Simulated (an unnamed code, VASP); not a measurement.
# Cross-check of WO2 between VASP and the unnamed code

Aim: how closely do two programs agree when they are given the same cell, functional and k mesh? The cell is taken from a series of runs on this material, whose earlier steps may have relaxed, scaled, displaced or heated it; both programs get it as it stands.

Calculated with the unnamed code; plane waves, with VASP 6.6.1 beside it; LDA.

## Step 1: The starting structure

The cell holds 3 atoms: 1 W and 2 O. Cell: a = 2.793 Å, b = 2.793 Å, c = 28.700 Å, α = 90.0°, β = 90.0°, γ = 120.0°. Vacuum lies along c.

## Step 2: unnamed code: zone-centre phonons, LDA, pair 1

The unnamed code runs on its PAW soft_1 files.

Second derivatives magnify differences that forces hide, and they need a tight electronic threshold.

Contents of input.yaml:

```yaml
crystal:
  lattice:
    - [2.7927259918, 0.0, 0.0]
    - [-1.3963629959, 2.4185716547, 0.0]
    - [0.0, 0.0, 28.7]
  atoms:
    - { symbol: W, position: [0.3333333333, 0.6666666667, 0.3484320557] }
    - { symbol: O, position: [0.6666666667, 0.3333333333, 0.3908042388] }
    - { symbol: O, position: [0.6666666667, 0.3333333333, 0.3060598727] }
  periodic: [true, true, false]
kpoints:
  mp_grid: { grid: [12, 12, 1] }
hamiltonian:
  xc: lda
  pseudopotentials: { kind: paw, paw: { folder: soft_1 }, xc_functional: pbe }
scf:
  occupations: { method: fixed }
output:
  eigenvalues: true
phonons:
  method: dfpt
```

The run is started by

```console
> dft run input.yaml --threads 4 --pin off --max-ram 16384MiB --backend cpu --events-out ev --progress --plain --runs-dir out
```

Numbers of over 12 decimals in the logs are rounded to 6 here.

Output:

```text
Warning: crystal.symmetry: narrowed to the stabiliser of the run's FFT grids — unitary ops 12 → 6. A phonons.method: dfpt run fills in the rows of the dynamical matrix that it does not solve by its symmetry operations, which is exact only for operations that map its FFT grids onto themselves: filled in by any other, the frequencies could depend on the order in which like atoms are typed, or, by more than the grids' own error, on where the crystal sits among the grids' points. Excluded: 6 operations. The run can therefore solve more perturbations, solve them on more k-points, or both, and cost more. [rest of the remark cut]
Engine: dft, aarch64-unknown-linux-gnu
Pseudopotentials: kind: paw
Pseudopotential: W, paw, valence charge 14, recommended cutoff 420 eV (normal), soft_1/W.paw
Pseudopotential: O, paw, valence charge 6, recommended cutoff 420 eV (normal), soft_1/O.paw
Functional definition: SPW92
  exchange = slater_x
  correlation = pw_c
Crystal: 3 atoms, lattice volume = 193.852 Å³
Basis set: ecut = 420 eV, 3827 PW (Γ), exchange–correlation on 40×40×384 points (8 copies of the dense FFT grid, shifted against one another)
Bands: 17, of which v1, the nominal top of the filled ones, is band 13 counted from 1 (12 counted from 0)
Symmetry: 12 space group operations
k-points: 43 of 144 (irreducible under 2 space group operations, time reversal used)
Non-local potential: W, projectors of the file, l = 0: 3, l = 1: 2, l = 2: 2, l = 3: 1
Non-local potential: O, projectors of the file, l = 0: 2, l = 1: 2, l = 2: 1
PAW form: soft (Blöchl's): semilocal exchange-correlation on the pseudo side does not see the compensation charge
PAW frozen core: W, regenerated for the run's functional, and the local potential with it (the file was generated under x = pbe(κ = 0.804, μ = 0.219515), c = pbe(β = 0.066725))
PAW frozen core: O, regenerated for the run's functional, and the local potential with it (the file was generated under x = pbe(κ = 0.804, μ = 0.219515), c = pbe(β = 0.066725))
PAW one-centre angular grid: W, 590 points (default); XC on 64 Gauss nodes
PAW one-centre angular grid: O, 110 points (default); XC on 64 Gauss nodes
Initial density: superposition of atomic densities (neutral atoms: chi_scale 0, normalization atom)
Initial wavefunctions: pseudopotential atomic-orbital guess
Functional: x = slater, c = lda
SCF iter   1: F=—  HF=-11244.330778 eV  |F-HF|=—  |Δ(HF+E_count)|=         —  Δρ=6.69e-2  dr2=9.05e0  ethr=3.10e-3  ⟨swp⟩=7.7  Hψ=5113  notcnv=0  defer=69
preconditioner: auto → none  [insulator: Δε(μ)=1.953 eV  Ē_g=13.581 eV  n_scr=16 (ndim 8)  ℏωp=11.3 eV  f_vac=0.801  ε∞_Penn≈1.7]
SCF iter   2: F=—  HF=-11244.488722 eV  |F-HF|=—  |Δ(HF+E_count)|=   1.58e-1  Δρ=7.66e-2  dr2=1.25e1  ethr=3.10e-3  ⟨swp⟩=6.7  Hψ=3486  notcnv=0  defer=65
SCF iter   3: F=—  HF=-11242.192674 eV  |F-HF|=—  |Δ(HF+E_count)|=    2.30e0  Δρ=1.29e-2  dr2=1.07e-1  ethr=3.10e-3  ⟨swp⟩=5.8  Hψ=2787  notcnv=0  defer=59
SCF iter   4: F=—  HF=-11242.170616 eV  |F-HF|=—  |Δ(HF+E_count)|=   2.21e-2  Δρ=5.09e-3  dr2=2.72e-2  ethr=4.11e-4  ⟨swp⟩=4.0  Hψ=1988  notcnv=0  defer=83
SCF iter   5: F=—  HF=-11242.164959 eV  |F-HF|=—  |Δ(HF+E_count)|=   5.66e-3  Δρ=8.78e-4  dr2=1.81e-3  ethr=1.05e-4  ⟨swp⟩=4.0  Hψ=1572  notcnv=0  defer=86
SCF iter   6: F=—  HF=-11242.164685 eV  |F-HF|=—  |Δ(HF+E_count)|=   2.73e-4  Δρ=2.81e-4  dr2=8.40e-5  ethr=6.95e-6  ⟨swp⟩=3.6  Hψ=1765  notcnv=0  defer=86
SCF iter   7: F=—  HF=-11242.164663 eV  |F-HF|=—  |Δ(HF+E_count)|=   2.22e-5  Δρ=3.91e-5  dr2=1.22e-6  ethr=3.23e-7  ⟨swp⟩=4.0  Hψ=1831  notcnv=0  defer=84
SCF iter   8: F=—  HF=-11242.164765 eV  |F-HF|=—  |Δ(HF+E_count)|=   1.02e-4  Δρ=9.37e-6  dr2=6.85e-8  ethr=4.70e-9  ⟨swp⟩=3.9  Hψ=1768  notcnv=0  defer=84
SCF iter   9: F=—  HF=-11242.164765 eV  |F-HF|=—  |Δ(HF+E_count)|=   3.09e-8  Δρ=2.64e-6  dr2=4.74e-9  ethr=2.64e-10  ⟨swp⟩=3.2  Hψ=1497  notcnv=0  defer=84
SCF iter  10: F=—  HF=-11242.164765 eV  |F-HF|=—  |Δ(HF+E_count)|=   2.42e-9  Δρ=4.58e-7  dr2=1.87e-10  ethr=1.82e-11  ⟨swp⟩=3.6  Hψ=1736  notcnv=0  defer=84
SCF iter  11: F=-11242.164765 eV  HF=-11242.164765 eV  |F-HF|=3.09e-11  |Δ(HF+E_count)|=  1.82e-12  Δρ=9.52e-8  dr2=1.44e-11  ethr=1.00e-12  ⟨swp⟩=20.3  Hψ=7749  notcnv=0
SCF 1 converged in 11 iterations: F = -11242.164765 eV  dr2 = 1.44e-11
  greatest PAW one-centre occupation: 0.999 electrons in one spin orbital (limit 2), on the W atom at site 0 (counted from 0), in its partial waves of l = 0
DFPT response loops at Γ: preconditioner auto → none (the input reference at scf.mixing.eps_inf says where Resta's filter doesn't serve); β = 0.50; Broyden in place of MSR1
SCF converged after 11 iterations
Free energy (F): -11242.164765 eV
Harris-Foulkes:  -11242.164765 eV  (|F-HF|=3.09e-11)
Internal energy: -11242.164765 eV  (E = F + TS)
E sigma→0 (E₀):  -11242.164765 eV
Fermi energy:    -6.552356 eV
--- Per-component energies (eV) ---
  E_band       = -712.296699
  E_kinetic    = 758.305151
  E_local      = -56351.858609  (includes V_loc(G=0)·N_el)
  E_nonlocal   = 88.618965
  E_hartree    = 27729.930547
  E_xc         = -406.496588
  E_vxc        = -412.264881  (∫ρ·V_xc dr)
  E_paw        = -8627.172413  (= ΣΔE_a)
  E_vpaw       = -254.960242  (= ΣTr[D̂ρ^β])
  E_aug_tail   = 0.001754  (compensation charges beyond the density's cutoff)
  E_ewald      = 25566.029335
  E_core_change = 0.477092  (= ΣΔE_core)
  E_smearing   = -0.000000  (= −TS)
  E_closure    = 0.000000  (closes the sum)
  Σ components = -11242.164765   (vs F -11242.164765, Δ=0.00e0)
--- Band table (eV; the first three rows and the last of 43) ---
  k-point 0: bands = [... 9 lower, -11.2803, -11.2803, -10.2750, -6.5524, -4.5582, -4.5582, -3.5561, -3.5561]
  k-point 1: bands = [... 9 lower, -11.5737, -11.4254, -10.0855, -6.7967, -4.5264, -4.4244, -3.6821, -3.3540]
  k-point 2: bands = [... 9 lower, -12.0896, -11.7891, -9.9084, -7.4771, -4.3976, -4.0628, -3.7767, -2.8387]
  k-point 42: bands = [... 9 lower, -11.7494, -11.5323, -10.1391, -8.8029, -4.1700, -2.4331, -2.2797, -1.3772]
--- Phonons (Γ-DFPT): 6 representative perturbations + reference, on 43 of 144 k-points (Σ response iterations 28) ---
  ASR residual: 1.427e-4 → 0.000e0 eV/Å²; symmetrization residual: 6.456e-6 eV/Å²
  The last average, over the group as it would stand without the narrowing to the FFT grids, took up to 4.328e-7 eV/Å² of the zone centre's force constants
  ASR residual per site (eV/Å²): 3.30e-5 1.43e-4 1.42e-4
  Γ frequencies (cm⁻¹): 0.00 0.00 0.00 501.96 501.96 510.50 510.50 721.22 729.40
  non-analytic LO–TO correction: not included (Born effective charges unavailable; polar crystals: no LO–TO splitting at Γ)
```

It took 23 s on 4 threads of Arm Neoverse V2, shared host; peak memory 0.73 GiB.

Reading the cycles: dr2 is the Hartree energy of the density residual (eV), the measure of convergence; HF is the Harris–Foulkes estimate of the energy, which meets the free energy F at convergence.

[end of part 1 of 3]

[Lines on the potential files, build, host, timing and source positions are cut from VASP's logs without a mark.]

[Logs are printed without paths, hosts, clocks, repeated set-up lines and the standing remarks that a program may print on its own settings, such as how far it seeks lower states.]

[Hosts, paths, dates, database ids (printed as entryN), source tags and the programs' standing remarks are cut or masked in the printed files.]

[VASP runs that did not converge can be left out without a line of their own.]
